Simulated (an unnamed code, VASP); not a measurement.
# Cross-check of TiTe2 between VASP and the unnamed code, part 3 of 3

One calculation is typed for both programs; each brings its own data sets. How far apart do they land? The cell is taken from a series of runs on this material, whose earlier steps may have relaxed, scaled, displaced or heated it; both programs get it as it stands.

VASP 6.6.1 and the unnamed code.

So far: Starting point; the unnamed code: zone-centre phonons, PBE, pair 1; VASP: zone-centre phonons, PBE, pair 1; Comparison.

### Step 5. VASP: zone-centre phonons, PBE, pair 2

Level of this step: PBE, no spin polarisation; plane waves and PAW (Ti_sv, Te) (VASP).

Second derivatives magnify differences that forces hide, and they need a tight electronic threshold.

The input, INCAR:

```
SYSTEM = TiTe2
PREC = Accurate
ENCUT = 500
EDIFF = 1E-08
NELM = 120
ISMEAR = 0
SIGMA = 0.01
LREAL = .FALSE.
ALGO = Normal
GGA = PE
NBANDS = 18
LASPH = .TRUE.
LORBIT = 11
LWAVE = .FALSE.
LCHARG = .FALSE.
ISIF = 2
LDIPOL = .TRUE.
IDIPOL = 3
DIPOL = 0.5 0.5 0.323
LVHAR = .TRUE.
IBRION = 8
GGA_COMPAT = .FALSE.
EFERMI = MIDGAP
NELMDL = -8
KPAR = 2
```

The input, POSCAR:

```
TiTe2
1.0
    3.7478685862      0.0000000000      0.0000000000
   -1.8739342931      3.3106643938      0.0000000000
    0.0000000000      0.0000000000     31.0000000000
Ti Te
1 2
Direct
    0.3345555311      0.6691110622      0.3225806452
    0.6660555678      0.3321111355      0.3798603420
    0.6660555678      0.3321111355      0.2653009483
```

The input, KPOINTS:

```
Automatic mesh
0
Gamma
12 12 1
0 0 0
```

Potentials, in the order of the species: Ti_sv and Te (PBE family, release 64).

Launch:

```bash
mpirun -np 2 vasp_std
```

Numbers of over 12 decimals in the logs are rounded to 6 here.

Output:

```text
[... set-up lines as in an earlier step ...]
 entering main loop
       N       E                     dE             d eps       ncg     rms          rms(c)
DAV:   1     0.146942096148E+03    0.14694E+03   -0.98644E+03  1900   0.932E+02
DAV:   2     0.115410020407E+01   -0.14579E+03   -0.14299E+03  2114   0.218E+02
DAV:   3    -0.171132003777E+02   -0.18267E+02   -0.18064E+02  2872   0.710E+01
DAV:   4    -0.182221480183E+02   -0.11089E+01   -0.11034E+01  2114   0.167E+01
[...]
DAV:  30    -0.158731115879E+02   -0.84494E-07    0.12627E-10  1274   0.152E-04    0.847E-05
DAV:  31    -0.158731116591E+02   -0.71221E-07   -0.40641E-10  1202   0.206E-04    0.242E-05
DAV:  32    -0.158731116687E+02   -0.95729E-08    0.80195E-10   914   0.608E-05
   1 F= -.15873112E+02 E0= -.15873112E+02  d E =-.142753E-40
 Linear response reoptimize wavefunctions to high precision
DAV:   1    -0.158731116735E+02   -0.48062E-08    0.87709E-10  1050   0.312E-05
DAV:   2    -0.158731116736E+02   -0.27285E-10    0.91063E-10   904   0.123E-05
 Linear response DOF=           6
 Linear response progress:
[...]
RMM:  13    -0.422155204471E-01    0.17980E-07   -0.17967E-07  4158   0.160E-04    0.131E-05
RMM:  14    -0.422155369617E-01   -0.16515E-07    0.76879E-08  4181   0.881E-05    0.594E-06
RMM:  15    -0.422155461089E-01   -0.91472E-08   -0.81376E-08  4118   0.497E-05    0.251E-06
 first order change of Fermi-energy  -0.34689E+00
 force on displaced ion       2 direction 2 :  -0.000  -2.150   0.091
 Linear response progress:
  Degree of freedom:   6/  6
       N       E                     dE             d eps       ncg     rms          rms(c)
RMM:   1    -0.107186710195E+00   -0.10719E+00   -0.82721E-02  3340   0.212E+00
RMM:   2    -0.788055565524E-01    0.28381E-01   -0.16910E-02  3283   0.537E-01    0.262E-01
RMM:   3    -0.755993259564E-01    0.32062E-02   -0.16045E-02  3206   0.450E-01    0.205E-01
RMM:   4    -0.733614334707E-01    0.22379E-02   -0.21085E-03  2872   0.287E-01    0.856E-02
[...]
RMM:  25    -0.736380011197E-01   -0.29819E-07   -0.77350E-09  3357   0.311E-06    0.618E-07
RMM:  26    -0.736380310830E-01   -0.29963E-07   -0.43360E-09  3061   0.247E-06    0.510E-07
RMM:  27    -0.736380380631E-01   -0.69802E-08   -0.22029E-09  2151   0.144E-06    0.120E-07
 first order change of Fermi-energy   0.69974E+00
 force on displaced ion       2 direction 3 :  -0.000   0.128  -3.588
 Linear response finished
```

OUTCAR, selected parts (step 5):

```text
  Total       -0.2720152     -0.8408676      0.0405480      0.0000000      0.0000000      0.0000000
  in kB       -1.1330330     -3.5024906      0.1688958      0.0000000      0.0000000      0.0000000
  external PRESSURE =      -1.4888759 kB  Pullay stress =       0.0000000 kB

 POSITION                                       TOTAL-FORCE (eV/Angst)
 -----------------------------------------------------------------------------------
      0.00000      2.21520     10.00000         0.000000      0.001465      0.000000
      1.87393      1.09951     11.77567        -0.000000     -0.000733      0.015038
      1.87393      1.09951      8.22433        -0.000000     -0.000733     -0.015038
 -----------------------------------------------------------------------------------
    total drift:                                0.000000     -0.000170     -0.000021

[... 1 part as in an earlier step ...]

[... 1 further part left out ...]
```

### Step 6. The unnamed code: zone-centre phonons, PBE, pair 2

The same cell, functional, mesh and smearing now go to the unnamed code, which takes its cutoff from its data sets.

The cell is taken from a series of runs on this material, whose earlier steps may have relaxed, scaled, displaced or heated it; both programs get it as it stands.

The input, input.yaml:

```yaml
crystal:
  lattice:
    - [3.7478685862, 0.0, 0.0]
    - [-1.8739342931, 3.3106643938, 0.0]
    - [0.0, 0.0, 31.0]
  atoms:
    - { symbol: Ti, position: [0.3345555311, 0.6691110622, 0.3225806452] }
    - { symbol: Te, position: [0.6660555678, 0.3321111355, 0.379860342] }
    - { symbol: Te, position: [0.6660555678, 0.3321111355, 0.2653009483] }
  periodic: [true, true, false]
kpoints:
  mp_grid: { grid: [12, 12, 1] }
hamiltonian:
  xc: pbe
  pseudopotentials: { kind: paw, paw: { folder: soft_1 } }
scf:
  occupations: { method: gaussian, width: 0.01 }
output:
  eigenvalues: true
phonons:
  method: dfpt
```

Launch:

```bash
dft run input.yaml --threads 4 --pin off --max-ram 16384MiB --backend cpu --events-out ev --progress --plain --runs-dir out
```

Output:

```text
[...]
Crystal: 3 atoms, lattice volume = 384.646 Å³
Basis set: ecut = 420 eV, 7531 PW (Γ), exchange–correlation on 54×54×432 points (8 copies of the dense FFT grid, shifted against one another)
Bands: 27, of which v1, the nominal top of the filled ones, is band 22 counted from 1 (21 counted from 0)
Symmetry: 4 space group operations
[...]
k-point 2: bands = [... 18 lower, -6.5384, -5.9664, -5.7662, -5.7043, -4.6337, -3.2681, -3.1768, -2.8851, ... 1 higher]
  k-point 42: bands = [... 18 lower, -7.8629, -7.3611, -7.2176, -5.8707, -4.7916, -3.6001, -3.4591, -3.0218, ... 1 higher]
[...]
ASR residual: 4.617e-5 → 0.000e0 eV/Å²; symmetrization residual: 2.876e-5 eV/Å²
[...]
ASR residual per site (eV/Å²): 4.62e-5 2.92e-5 2.66e-5
  Γ frequencies (cm⁻¹): 0.00 0.00 0.00 53.02 56.21 146.54 185.88 194.95 248.94
[...]
[key lines of the parts left out:]
SCF converged after 13 iterations
Free energy (F): -16461.537541 eV
Fermi energy:    -5.258663 eV
```

Wall time 2.4 min (4 threads of Arm Neoverse V1, shared host); peak memory 1.8 GiB.

### Step 7. Comparison

What differs besides the data sets and the points named for the pairs above, as far as they apply: the data sets hold 44 valence electrons in the unnamed code (on its PAW soft_1 files) and 24 in VASP. Total energies have different zeros and are not compared.

The two programs side by side:

```csv
quantity,unnamed code,VASP,difference
frequency 9 of the sorted lists (cm⁻¹),248.9,376.7,-127.8
```

That frequency is where the two lists differ most. Here are all the zone-centre modes by rising frequency (cm⁻¹; imaginary ones negative). Three are rigid translations and should lie at zero:

```
program                                                    modes
 unnamed   0.0, 0.0, 0.0, 53.0, 56.2, 146.5, 185.9, 194.9, 248.9
   VASP  -98.8, 0.0, 0.0, 52.8, 56.1, 146.8, 186.3, 195.3, 376.7
```

Not compared: the zone-centre modes one by one (VASP has an acoustic mode far from zero). Where the cell holds vacuum, a pressure given here is an average over it and none of the material.

### Step 8. Outcome

| Property | Result |
| --- | --- |
| difference in frequency 9 of the sorted lists (zone-centre phonons, PBE, pair 1) | -128 cm⁻¹ |
| difference in frequency 9 of the sorted lists (zone-centre phonons, PBE, pair 2) | -128 cm⁻¹ |

In words: The difference in frequency 9 of the sorted lists is -128 cm⁻¹ (zone-centre phonons, PBE, pair 1). The data sets hold unlike numbers of valence electrons (44 in the unnamed code and 24 in VASP), so part of the differences may come from the potentials. What causes the difference of the zone-centre phonons, PBE, pair 1 pair stays open here. What causes the difference of the zone-centre phonons, PBE, pair 2 pair stays open here. 1 further pair of this series is not shown here. How closely two codes agree says nothing of how well the functional describes the real material.

### Correction: the dipole correction in a response run

The input of VASP's phonon run in step 5 combines linear response (IBRION = 8) with the dipole correction (LDIPOL). VASP doesn't warn of that, but in this version the combination can spoil the modes that move atoms along the normal. The modes show it: a free slab can be moved in any direction at no cost, so three of them must be zero, yet only two lie within 10 cm⁻¹ of zero.

The rerun leaves the dipole correction out. Changes to INCAR:

```diff
-LDIPOL = .TRUE.
-IDIPOL = 3
-DIPOL = 0.5 0.5 0.323
-LVHAR = .TRUE.
-KPAR = 2
+KPAR = 8
```

KPAR shares the k points among the ranks. Before and after:

| run | LDIPOL |
| --- | --- |
| first run | on |
| rerun | off |
| finite displacements | on |

The modes in cm⁻¹, with imaginary ones negative and each column sorted, so that a row need not be the same vibration throughout:

| no. | first run | rerun | finite displacements | unnamed code, unchanged |
| --- | --- | --- | --- | --- |
| 1 | -98.8 | 0.0 | -0.1 | 0.0 |
| 2 | 0.0 | 0.0 | -0.1 | 0.0 |
| 3 | 0.0 | 0.0 | 0.0 | 0.0 |
| 4 | 52.8 | 52.8 | 52.8 | 53.0 |
| 5 | 56.1 | 56.0 | 56.0 | 56.2 |
| 6 | 146.8 | 146.8 | 146.8 | 146.5 |
| 7 | 186.3 | 186.2 | 186.3 | 185.9 |
| 8 | 195.3 | 195.2 | 195.3 | 194.9 |
| 9 | 376.7 | 249.5 | 248.7 | 248.9 |

Finite displacements (IBRION = 6) are an independent check, and do work with the dipole correction. Row by row, the rerun and that check differ by at most 0.9 cm⁻¹. Differences are taken before rounding. The first run was on 2 MPI ranks of Intel Xeon 6975P-C (Granite Rapids), shared host. The new runs used another build of VASP 6.6.1, on 8 MPI ranks of AMD EPYC (Zen 3) in a virtual machine, shared host.

Row by row, the first run and the rerun differ most at no. 1 (-98.8 against 0.0 cm⁻¹) and no. 9 (376.7 against 249.5 cm⁻¹). Row by row, the rerun and the unnamed code differ by at most 0.7 cm⁻¹. These values supersede the first ones. Other numbers and conclusions above still rest on the first settings, and may be off too.

[Lines on the potential files, build, host, timing and source positions are cut from VASP's logs without a mark.]

[Logs are printed without paths, hosts, clocks, repeated set-up lines and the standing remarks that a program may print on its own settings, such as how far it seeks lower states.]

[Hosts, paths, dates, database ids (printed as entryN), source tags and the programs' standing remarks are cut or masked in the printed files.]

[VASP runs that did not converge can be left out without a line of their own.]
